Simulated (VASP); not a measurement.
# InAs3 (Fm-3m) in VASP: notebook, part 2 of 2

VASP 6.6.1.

**3. Single point, PBE**

This run uses another cell than the first one, of 24.74 Å³/atom.

Input file INCAR:

```
SYSTEM = InAs3
PREC = Accurate ; ENCUT = 500
EDIFF = 1E-6 ; ISMEAR = 0
SIGMA = 0.1 ; LREAL = .FALSE.
LASPH = .TRUE. ; NELM = 120
ALGO = Normal ; ISIF = 2
LWAVE = .FALSE. ; LCHARG = .FALSE.
GGA = PE ; NBANDS = 22
GGA_COMPAT = .FALSE.
```

Input file KPOINTS:

```
regular mesh
0
G
  4 4 4
  0 0 0
```

Input file POSCAR:

```
InAs3
1.0
    0.0000000000      3.6711602542      3.6711602542
    3.6711602542      0.0000000000      3.6711602542
    3.6711602542      3.6711602542      0.0000000000
In As
1 3
Direct
    0.0000000000      0.0000000000      0.0000000000
    0.5000000000      0.5000000000      0.5000000000
    0.2500000000      0.2500000000      0.2500000000
    0.7500000000      0.7500000000      0.7500000000
```

Potentials or basis: VASP PAW PBE potentials, release 64 (In_d, As).

The run is started by

```bash
$ cat potpaw_PBE.64/In_d/POTCAR potpaw_PBE.64/As/POTCAR > POTCAR
$ mpirun -np 1 vasp_std > vasp.out
```

OUTCAR:

```text
SYSTEM = InAs3
   PREC = Accurate
   ENCUT = 500
   EDIFF = 1E-6
   ISMEAR = 0
   LREAL = .FALSE.
   LASPH = .TRUE.
   NELM = 120
   ISIF = 2
   GGA = PE

 ion  position               nearest neighbor table
   1  0.000  0.000  0.000-   4 3.18   4 3.18   4 3.18   3 3.18   4 3.18   3 3.18   3 3.18   3 3.18

   2  0.500  0.500  0.500-
   3  0.250  0.250  0.250-   1 3.18   1 3.18   1 3.18   1 3.18
   4  0.750  0.750  0.750-   1 3.18   1 3.18   1 3.18   1 3.18

  LATTYP: Found a face centered cubic cell.
 ALAT       =     7.3423205084

  Lattice vectors:

 A1 = (   0.0000000000,   3.6711602542,   3.6711602542)
 A2 = (   3.6711602542,   0.0000000000,   3.6711602542)
 A3 = (   3.6711602542,   3.6711602542,   0.0000000000)

Analysis of symmetry for initial positions (statically):
=====================================================================
 Subroutine PRICEL returns:
 Original cell was already a primitive cell.

 Routine SETGRP: Setting up the symmetry group for a
 face centered cubic supercell.

 Subroutine GETGRP returns: Found 48 space group operations
 (whereof 48 operations were pure point group operations)
 out of a pool of 48 trial point group operations.

The static configuration has the point symmetry O_h .

Analysis of symmetry for dynamics (positions and initial velocities):
=====================================================================
 Subroutine PRICEL returns:
 Original cell was already a primitive cell.

 Routine SETGRP: Setting up the symmetry group for a
 face centered cubic supercell.

 Subroutine GETGRP returns: Found 48 space group operations
 (whereof 48 operations were pure point group operations)
 out of a pool of 48 trial point group operations.

The dynamic configuration has the point symmetry O_h .

 Subroutine INISYM returns: Found 48 space group operations
 (whereof 48 operations are pure point group operations),
 and found     1 'primitive' translations

----------------------------------------------------------------------------------------

                                     Primitive cell

  volume of cell :      98.9555

  direct lattice vectors                    reciprocal lattice vectors
     0.000000000  3.671160254  3.671160254    -0.136196724  0.136196724  0.136196724
     3.671160254  0.000000000  3.671160254     0.136196724 -0.136196724  0.136196724
     3.671160254  3.671160254  0.000000000     0.136196724  0.136196724 -0.136196724

  length of vectors
     5.191804621  5.191804621  5.191804621     0.235899646  0.235899646  0.235899646

  position of ions in fractional coordinates (direct lattice)
     0.000000000  0.000000000  0.000000000
     0.500000000  0.500000000  0.500000000
     0.250000000  0.250000000  0.250000000
     0.750000000  0.750000000  0.750000000

  ion indices of the primitive-cell ions
   primitive index   ion index
                 1           1
                 2           2
                 3           3
                 4           4

----------------------------------------------------------------------------------------

 KPOINTS: regular mesh

Automatic generation of k-mesh.
 Grid dimensions read from file:
 generate k-points for:    4    4    4

 Generating k-lattice:

  Cartesian coordinates                     Fractional coordinates (reciprocal lattice)
    -0.034049181  0.034049181  0.034049181     0.250000000  0.000000000  0.000000000
     0.034049181 -0.034049181  0.034049181     0.000000000  0.250000000  0.000000000
     0.034049181  0.034049181 -0.034049181     0.000000000  0.000000000  0.250000000

  Length of vectors
     0.058974911  0.058974911  0.058974911

  Shift w.r.t. Gamma in fractional coordinates (k-lattice)
     0.000000000  0.000000000  0.000000000

 Subroutine IBZKPT returns following result:
 ===========================================

 Found      8 irreducible k-points:

 Following reciprocal coordinates:
            Coordinates               Weight
  0.000000  0.000000  0.000000      1.000000
  0.250000  0.000000  0.000000      8.000000
  0.500000  0.000000  0.000000      4.000000
  0.250000  0.250000  0.000000      6.000000
  0.500000  0.250000  0.000000     24.000000
 -0.250000  0.250000  0.000000     12.000000
  0.500000  0.500000  0.000000      3.000000
 -0.250000  0.500000  0.250000      6.000000
   k-points           NKPTS =      8   k-points in BZ     NKDIM =      8   number of bands    NBANDS=     22
   number of dos      NEDOS =    301   number of ions     NIONS =      4
   total plane-waves  NPLWV =  64000
   dimension x,y,z NGX =    40 NGY =   40 NGZ =   40
   dimension x,y,z NGXF=    80 NGYF=   80 NGZF=   80
   ions per type =               1   3
   NGX,Y,Z   is equivalent  to a cutoff of  12.81, 12.81, 12.81 a.u.
   NGXF,Y,Z  is equivalent  to a cutoff of  25.62, 25.62, 25.62 a.u.
 SYSTEM =  InAs3
   PREC   = accura    normal or accurate (medium, high low for compatibility)
   ISTART =      0    job   : 0-new  1-cont  2-samecut
   ICHARG =      2    charge: 1-file 2-atom 10-const
   ISPIN  =      1    spin polarized calculation?
   LNONCOLLINEAR =      F non collinear calculations
   LSORBIT =      F    spin-orbit coupling
   LASPH  =      T    aspherical Exc in radial PAW
   ENCUT  =  500.0 eV  36.75 Ry    6.06 a.u.   9.47  9.47  9.47*2*pi/ulx,y,z
   NELM   =    120;   NELMIN=  2; NELMDL= -5     # of ELM steps
   EDIFF  = 0.1E-05   stopping-criterion for ELM
   LREAL  =      F    real-space projection
   EDIFFG = 0.1E-04   stopping-criterion for IOM
   NSW    =      0    number of steps for IOM
   IBRION =     -1    ionic relax: 0-MD 1-quasi-New 2-CG
   NFREE  =      0    steps in history (QN), initial steepest desc. (CG)
   ISIF   =      2    stress and relaxation
   ISYM   =      2    0-nonsym 1-usesym 2-fastsym
   POTIM  = 0.5000    time-step for ionic-motion
   TEBEG  =    0.0;   TEEND  =   0.0 temperature during run
   PSTRESS=    0.0 pullay stress
   NELECT =      28.0000    total number of electrons
   NUPDOWN=      -1.0000    fix difference up-down
   EMIN   =  10.00;   EMAX   =-10.00  energy-range for DOS
   EFERMI =   0.00;   METHOD = LEGACY
   ISMEAR =     0;   SIGMA  =   0.10  broadening in eV -4-tet -1-fermi 0-gaus
   EFERMI_NEDOS =   21; number of points for ismear=-14 and -15
   IALGO  =     38    algorithm
   IMIX   =      4    mixing-type and parameters
     AMIX     =   0.40;   BMIX     =  1.00
     AMIX_MAG =   1.60;   BMIX_MAG =  1.00
  volume/ion in A,a.u.               =      24.74       166.95
  Fermi-wavevector in a.u.,A,eV,Ry     =   1.074767  2.031014 15.716406  1.155123
  Thomas-Fermi vector in A             =   2.210604
   LORBIT       =      0    0 simple, 1 ext, 2 COOP (PROOUT), +10 PAW based schemes
   GGA     = PE    functional components
   LHFCALC =     F    Hartree Fock is set to
   AEXX    =    0.0000 exact exchange contribution
   IVDW    =     0    specifies the selected vdW correction
   LEPSILON=     F    determine dielectric tensor
   LRPA    =     F    only Hartree local field effects (RPA)
 non-spin polarized calculation
 Gauss-broadening in eV      SIGMA  =   0.10
  energy-cutoff  :      500.00
  volume of cell :       98.96
 maximum number of plane-waves:      2565
 NGX is ok and might be reduce to    40
   NGX = 19   NGY = 19   NGZ = 19

 number of electron      28.0000005 magnetization

 Free energy of the ion-electron system (eV)
  ---------------------------------------------------
  ext. energy  EPLUGINS =         0.00000000
  ---------------------------------------------------
  free energy    TOTEN  =       -14.53609846 eV

  energy without entropy =      -14.50320471  energy(sigma->0) =      -14.51965158

 E-fermi :   4.8791     XC(G=0):  -9.8573

 val. band max:        4.8496797069   @ k =   0.5000   0.0000   0.0000
 cond. band min:       4.8845925559   @ k =  -0.2500   0.2500   0.0000
 fundamental gap:      0.0349128491
 Fermi energy:         4.8791109309

 k-point     1 :       0.0000    0.0000    0.0000
  band No.  band energies     occupation
      1      -9.6136      2.00000
      2      -9.6136      2.00000
      3      -9.6136      2.00000
      4      -9.5852      2.00000
      5      -9.5852      2.00000
      6      -7.8239      2.00000
[... 174 lines left out ...]
      6      -5.7084      2.00000
[... 14 lines left out ...]
     21       9.5265      0.00000
     22      13.3054      0.00000

------------------------ aborting loop because EDIFF is reached ----------------------------------------

  FORCE on cell =-STRESS in cart. coord.  units (eV):
  Direction    XX          YY          ZZ          XY          YZ          ZX
  --------------------------------------------------------------------------------------
  -------------------------------------------------------------------------------------
  Total       -5.0546248     -5.0546248     -5.0546248      0.0000000      0.0000000      0.0000000
  in kB      -81.8388428    -81.8388428    -81.8388428      0.0000000      0.0000000      0.0000000
  external PRESSURE =     -81.8388428 kB  Pullay stress =       0.0000000 kB

 VOLUME and BASIS-vectors are now :
 -----------------------------------------------------------------------------
  energy-cutoff  :      500.00
  volume of cell :       98.96
      direct lattice vectors                 reciprocal lattice vectors
     0.000000000  3.671160254  3.671160254    -0.136196724  0.136196724  0.136196724
     3.671160254  0.000000000  3.671160254     0.136196724 -0.136196724  0.136196724
     3.671160254  3.671160254  0.000000000     0.136196724  0.136196724 -0.136196724

 POSITION                                       TOTAL-FORCE (eV/Angst)
 -----------------------------------------------------------------------------------
      0.00000      0.00000      0.00000        -0.000000      0.000000     -0.000000
      3.67116      3.67116      3.67116        -0.000000      0.000000     -0.000000
      1.83558      1.83558      1.83558         0.000000      0.000000      0.000000
      5.50674      5.50674      5.50674        -0.000000     -0.000000     -0.000000
 -----------------------------------------------------------------------------------
    total drift:                               -0.000000      0.000000      0.000000

  FREE ENERGIE OF THE ION-ELECTRON SYSTEM (eV)
  ---------------------------------------------------
  free  energy   TOTEN  =       -14.5360984570 eV

  energy  without entropy=      -14.5032047112  energy(sigma->0) =      -14.51965158
```

Wall time 13 s (1 thread of AMD EPYC 9R45 (Zen 5), shared host); peak memory 0.2 GiB.

Results:

| Property | Result |
| --- | --- |
| Free energy | -14.5361 eV |
| Pressure | -8.2 GPa |
| Band gap on the k mesh | zero (bands 14 and 15 overlap by 2.97 eV) |

Caveat: the k points lie up to 0.37 Å⁻¹ apart, too coarse for converged energies and pressures of a metal; spin-orbit coupling is left out, which moves the levels of the heavy elements.

**4. Relaxation of cell and atoms, PBE**

This run uses another cell than the first one, of 24.74 Å³/atom.

Input file INCAR:

```
SYSTEM = InAs3
ALGO = Normal ; EDIFF = 1E-7
EDIFFG = -0.04 ; ENCUT = 500
GGA = PE ; GGA_COMPAT = .False.
IBRION = 2 ; ISIF = 3
ISMEAR = 0 ; LASPH = .True.
LCHARG = .False. ; LREAL = .False.
LWAVE = .False. ; NELM = 120
NELMIN = 4 ; NSW = 90
PREC = Accurate ; SIGMA = 0.1
```

Input file KPOINTS:

```
k-points
0
Gamma
  4 4 4
  0 0 0
```

POSCAR is that of step 3.

The run is started by

```bash
$ cat potpaw_PBE.64/In_d/POTCAR potpaw_PBE.64/As/POTCAR > POTCAR
$ mpirun -np 1 vasp_std > vasp.out
```

Run time: 25 s. Hardware: 1 thread of AMD EPYC 9R45 (Zen 5), shared host; peak memory 0.21 GiB.

Results (log left out):

```yaml
Free_energy: -15.0579 eV
Relaxed_volume: 20.49 Å³/atom
Relaxed_cell: a = 4.876 Å, b = 4.876 Å, c = 4.876 Å, α = 60.00°, β = 60.00°, γ = 60.00°
Space_group_after_relaxing_to_0.1_Å: Fm-3m (No. 225)
Energy_gained_by_relaxing: 130.4 meV/atom
Ionic_steps: 2
Pressure_after_relaxing: 0.1 GPa
```

Step by step:
```tsv
step	energy change (eV)	largest force (eV/Å)	pressure (GPa)	volume (Å³)
1	0.0000	0.0000	-8.17	98.96
2	-0.5218	0.0000	0.11	81.97
```

Final structure:
```
In As
1.0
     0.00000    3.44785    3.44785
     3.44785    0.00000    3.44785
     3.44785    3.44785    0.00000
In As
1 3
Direct
  0.00000 0.00000 0.00000
  0.50000 0.50000 0.50000
  0.25000 0.25000 0.25000
  0.75000 0.75000 0.75000
```

Levels at points of the mesh, in eV from the Fermi level:
| k point | band 10 | band 11 | band 12 | band 13 | band 14 | band 15 | band 16 | band 17 | band 18 |
| --- | --- | --- | --- | --- | --- | --- | --- | --- | --- |
| (0.00, 0.00, 0.00) | -2.69 | -2.69 | -2.69 | -2.69 | -2.69 | -1.49 | -0.63 | -0.63 | -0.63 |
| (0.50, 0.00, 0.00) | -3.77 | -3.77 | -2.92 | -2.92 | -0.52 | 0.38 | 2.05 | 2.05 | 3.69 |
| (0.50, 0.50, 0.00) | -5.69 | -5.69 | 0.00 | 0.89 | 0.89 | 1.67 | 1.85 | 1.94 | 1.94 |

Caveat: the k points lie up to 0.39 Å⁻¹ apart in the final cell; the volume moved by over 15 % at a fixed basis, so the end points are rough; the highest band isn't always empty, so the run may have too few bands; spin-orbit coupling is left out, which moves the levels of the heavy elements.

**5. The runs side by side**

```csv
task,cell,gap on the mesh (eV),pressure (GPa)
single point,"a = 4.878 Å, angles 60.0°, 4 atoms",none,0.0
single point,"a = 5.192 Å, angles 60.0°, 4 atoms",none,-8.2
relaxation of cell and atoms,"relaxed from a = 5.192 Å, angles 60.0°, 4 atoms",-,0.1
```

Alike in all rows: level PBE; potentials or basis VASP PAW PBE potentials, release 64 (In_d, As); no spin polarisation; k mesh 4 × 4 × 4; cutoff (eV) 500; smearing gaussian 0.1 eV.

Caveats: all runs use coarse meshes; spin-orbit coupling is left out, which moves the levels of the heavy elements; the volume moved by over 15 % at a fixed basis, so the end points are rough (at least some runs); the highest band isn't always empty, so the run may have too few bands (at least some runs).

Absolute energies hang on the potentials; compare differences alone.

The gap in the log of VASP goes by the Fermi energy; the results here count the filled bands.

Checking the settings:

There is a warning in the output of one of the VASP runs behind these results (InAs3, PBE, 4×4×4 mesh):

```
Your highest band is occupied at some k-points! Unless you are
performing a calculation for an insulator or semiconductor, without
unoccupied bands, you have included TOO FEW BANDS!! Please increase
the parameter NBANDS in file INCAR to ensure that the highest band
is unoccupied at all k-points. It is always recommended to include
a few unoccupied bands to accelerate the convergence of
molecular-dynamics runs (even for insulators or semiconductors),
since the presence of unoccupied bands improves wavefunction
prediction and helps to suppress 'band-crossings'.
```

With 18 bands the highest one wasn't always empty. A run without an empty band can't tell whether further states should be occupied, and if they should, its results are off.

The run was repeated with this line in the INCAR, and nothing else changed:

```
NBANDS = 26
```

The warning no longer appears.

|  | first run | second run |
| --- | --- | --- |
| energy per atom, σ → 0 (eV) | -3.7594 | -3.7594 |
| relaxed volume per atom (Å³) | 20.49 | 20.49 |
| relaxed length of the first cell vector (Å) | 4.876 | 4.876 |

Here the values hardly move, which could only be known by checking.

Both runs used VASP 6.6.1, the later one in a build with local bug fixes. The second took 36 s on one core of an Intel Xeon 6975P-C, on a shared host.
